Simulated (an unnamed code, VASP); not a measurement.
# WS2: VASP beside the unnamed code

Aim: how closely do two programs agree when they are given the same cell, functional and k mesh? The cell is taken from a series of runs on this material, whose earlier steps may have relaxed, scaled, displaced or heated it; both programs get it as it stands.

Program: the unnamed code. Level of theory: plane waves, with VASP 6.6.1 beside it; LDA. Results are calculated unless marked as measured.

### 1. The starting structure

The cell holds 3 atoms: 1 W and 2 S. Cell: a = 3.114 Å, b = 3.114 Å, c = 15.900 Å, α = 90.0°, β = 90.0°, γ = 120.0°. Vacuum lies along c.

### 2. The unnamed code: zone-centre phonons, LDA

Unnamed-code runs on norm-conserving files, of PseudoDojo where its log says so.

Second derivatives magnify differences that forces hide, and they need a tight electronic threshold.

The input, input.yaml:

```yaml
crystal:
  lattice:
    - [3.1138999373, 0.0, 0.0]
    - [-1.5569499687, 2.6967164506, 0.0]
    - [0.0, 0.0, 15.8999999992]
  atoms:
    - { symbol: W, position: [0.0, 0.0, 0.5] }
    - { symbol: S, position: [0.3333333333, 0.6666666667, 0.6000207738] }
    - { symbol: S, position: [0.6666666667, 0.3333333333, 0.3999792262] }
  periodic: [true, true, false]
kpoints:
  mp_grid: { grid: [15, 15, 1] }
hamiltonian:
  xc: lda
  pseudopotentials: { kind: nc, accuracy: standard }
scf:
  occupations: { method: gaussian, width: 0.27211 }
output:
  eigenvalues: true
basis:
  ecutwfc: 789.13
phonons:
  method: dfpt
```

Run with:

```sh
$ dft run input.yaml --threads 4 --pin off --max-ram 16384MiB --backend cpu --events-out ev --progress --plain --runs-dir out
```

Log:

```text
Warning: crystal.periodic: the lattice vector that does not repeat stood 0.000° off the slab's normal, 15.900 Å along it as the deck builds it. The run solves the slab on a vector along the normal, 30.161 Å long, with every atom where it was (on the deck's vector they left 12.72 Å outside them, and the widest stretch free of ions among them is 1.59 Å). A fractional position that the run reports is one of the run's ce [...]
Warning: basis.ecutwfc = 789.13 eV is below the records' recommended 952.398519 eV, and the density's cutoff is lower with it unless basis.ecutrho_ratio is high enough to keep the records' density cutoff: compare with a run at a higher cutoff
Warning: crystal.symmetry: narrowed to the stabiliser of the run's FFT grids — unitary ops 12 → 6. A phonons.method: dfpt run fills in the rows of the dynamical matrix that it does not solve by its symmetry operations, which is exact only for operations that map its FFT grids onto themselves: filled in by any other, the frequencies could depend on the order in which like atoms are typed, or, by more than the grids' own error, on where the crystal sits among the grids' points. Excluded: 6 operations. The run can therefore solve more perturbations, solve them on more k-points, or both, and cost more. [rest of the remark cut]
crystal.periodic: the lattice vector that does not repeat stood 0.000° off the slab's normal, 15.900 Å along it as the deck builds it. The run solves the slab on a vector along the normal, 30.161 Å long, with every atom where it was (on the deck's vector they left 12.72 Å outside them, and the widest stretch free of ions among them is 1.59 Å). A fractional position that the run reports is one of the run's cell, which [...]
Engine: dft, aarch64-unknown-linux-gnu
Pseudopotentials: kind: nc
Pseudopotential: W, nc, valence charge 14, recommended cutoff 952.398519 eV (normal), W.nc.paw (PseudoDojo's, or run here from an input of PseudoDojo's; its table is named by hamiltonian.pseudopotentials.accuracy)
Pseudopotential: S, nc, valence charge 6, recommended cutoff 734.707429 eV (normal), S.nc.paw (PseudoDojo's, or run here from an input of PseudoDojo's; its table is named by hamiltonian.pseudopotentials.accuracy)
Functional definition: SPW92
  exchange = slater_x
  correlation = pw_c
Crystal: 3 atoms, lattice volume = 253.274 Å³
Basis set: ecut = 789.13 eV, 12721 PW (Γ), exchange–correlation on 60×60×576 points (8 copies of the dense FFT grid, shifted against one another)
Bands: 17, of which v1, the nominal top of the filled ones, is band 13 counted from 1 (12 counted from 0)
Symmetry: 12 space group operations
k-points: 64 of 225 (irreducible under 2 space group operations, time reversal used)
Non-local potential: W, projectors of the file, l = 0: 2, l = 1: 2, l = 2: 2, l = 3: 2
Non-local potential: S, projectors of the file, l = 0: 2, l = 1: 2, l = 2: 2
Initial density: superposition of atomic densities (neutral atoms: chi_scale 0, normalization atom)
Initial wavefunctions: pseudopotential atomic-orbital guess
Functional: x = slater, c = lda
SCF iter   1: F=—  HF=-2670.048575 eV  |F-HF|=—  |Δ(HF+E_count)|=         —  Δρ=2.03e-2  dr2=1.25e0  ethr=3.10e-3  ⟨swp⟩=16.9  Hψ=12742  notcnv=0
preconditioner: auto → LDOS  [metal: Δε(μ)=0.106 eV  Ē_g=8.989 eV  σ=0.272 eV  W_gap=0.21  n_scr=16 (ndim 8)  ℏωp=9.9 eV  f_vac=0.759  D(μ)=1.13/eV (n_scr^D=8)  β→1.0]
SCF iter   2: F=—  HF=-2669.626132 eV  |F-HF|=—  |Δ(HF+E_count)|=   4.22e-1  Δρ=4.45e-3  dr2=4.53e-2  ethr=3.10e-3  ⟨swp⟩=4.1  Hψ=3335  notcnv=0
SCF iter   3: F=—  HF=-2669.612664 eV  |F-HF|=—  |Δ(HF+E_count)|=   1.35e-2  Δρ=9.75e-4  dr2=1.55e-3  ethr=1.74e-4  ⟨swp⟩=3.5  Hψ=2555  notcnv=0
SCF iter   4: F=—  HF=-2669.612541 eV  |F-HF|=—  |Δ(HF+E_count)|=   1.23e-4  Δρ=1.68e-4  dr2=5.12e-5  ethr=5.95e-6  ⟨swp⟩=3.5  Hψ=2524  notcnv=0
SCF iter   5: F=—  HF=-2669.612536 eV  |F-HF|=—  |Δ(HF+E_count)|=   5.18e-6  Δρ=2.19e-5  dr2=8.93e-7  ethr=1.97e-7  ⟨swp⟩=4.2  Hψ=3017  notcnv=0
SCF iter   6: F=—  HF=-2669.612346 eV  |F-HF|=—  |Δ(HF+E_count)|=   1.90e-4  Δρ=3.03e-6  dr2=1.68e-8  ethr=3.43e-9  ⟨swp⟩=4.1  Hψ=3084  notcnv=0
SCF iter   7: F=—  HF=-2669.612346 eV  |F-HF|=—  |Δ(HF+E_count)|=   3.02e-8  Δρ=5.99e-7  dr2=1.56e-9  ethr=6.45e-11  ⟨swp⟩=3.9  Hψ=2931  notcnv=0
SCF iter   8: F=—  HF=-2669.612346 eV  |F-HF|=—  |Δ(HF+E_count)|=   1.25e-9  Δρ=7.15e-8  dr2=3.29e-11  ethr=5.99e-12  ⟨swp⟩=3.8  Hψ=2425  notcnv=0
SCF iter   9: F=-2669.612346 eV  HF=-2669.612346 eV  |F-HF|=7.28e-12  |Δ(HF+E_count)|=   1.19e-9  Δρ=1.51e-8  dr2=1.12e-12  ethr=1.00e-12  ⟨swp⟩=20.5  Hψ=12866  notcnv=0
SCF 1 converged in 9 iterations: F = -2669.612346 eV  dr2 = 1.12e-12
DFPT response loops at Γ: preconditioner auto → none (partly filled bands, converged f_vac=0.764); β = 0.50; Broyden in place of MSR1
SCF converged after 9 iterations
Free energy (F): -2669.612346 eV
Harris-Foulkes:  -2669.612346 eV  (|F-HF|=7.28e-12)
Internal energy: -2669.568567 eV  (E = F + TS)
E sigma→0 (E₀):  -2669.590457 eV
Entropy (-TS):   -0.043779 eV (-14.593 meV/atom)
Fermi energy:    -5.129520 eV
--- Per-component energies (eV) ---
  E_band       = -629.643105
  E_kinetic    = 767.893508
  E_local      = -46506.676165  (includes V_loc(G=0)·N_el)
  E_nonlocal   = 429.378285
  E_hartree    = 22579.096591
  E_xc         = -621.919621
  E_vxc        = -478.431777  (∫ρ·V_xc dr)
  E_ewald      = 20682.658834
  E_smearing   = -0.043779  (= −TS)
  E_closure    = 0.000000  (closes the sum)
  Σ components = -2669.612346   (vs F -2669.612346, Δ=0.00e0)
--- Band table (eV; the first three rows and the last of 64) ---
  k-point 0: bands = [... 9 lower, -8.5580, -6.3021, -5.8733, -5.8733, -5.3387, -5.3387, -1.5038, -1.5038]
  k-point 1: bands = [... 9 lower, -8.2347, -6.5856, -6.2742, -6.1940, -5.0967, -4.9491, -1.7785, -1.5380]
  k-point 2: bands = [... 9 lower, -8.0284, -7.5015, -6.7754, -6.2848, -4.8838, -4.4784, -2.2425, -1.5801]
  k-point 63: bands = [... 9 lower, -9.7780, -9.4461, -8.3013, -5.4526, -4.8128, -2.6426, -2.5978, -0.3909]
--- Phonons (Γ-DFPT): 6 representative perturbations + reference, on 64 of 225 k-points (Σ response iterations 27) ---
  ASR residual: 8.442e-5 → 0.000e0 eV/Å²; symmetrization residual: 1.706e-5 eV/Å²
  The last average, over the group as it would stand without the narrowing to the FFT grids, took up to 1.187e-6 eV/Å² of the zone centre's force constants
  ASR residual per site (eV/Å²): 8.44e-5 2.52e-5 2.72e-5
  Γ frequencies (cm⁻¹): 0.00 0.00 0.00 232.74 232.74 279.20 279.20 379.61 387.88
  non-analytic LO–TO correction: not included (Born effective charges unavailable; polar crystals: no LO–TO splitting at Γ)
```

It took 2.1 min on 4 threads of Arm Neoverse V2, shared host; peak memory 2.7 GiB.

(Part 1 of 2 ends here.)

[Lines on the potential files, build, host, timing and source positions are cut from VASP's logs without a mark.]

[Logs are printed without paths, hosts, clocks, repeated set-up lines and the standing remarks that a program may print on its own settings, such as how far it seeks lower states.]

[Hosts, paths, dates, database ids (printed as entryN), source tags and the programs' standing remarks are cut or masked in the printed files.]

[VASP runs that did not converge can be left out without a line of their own.]
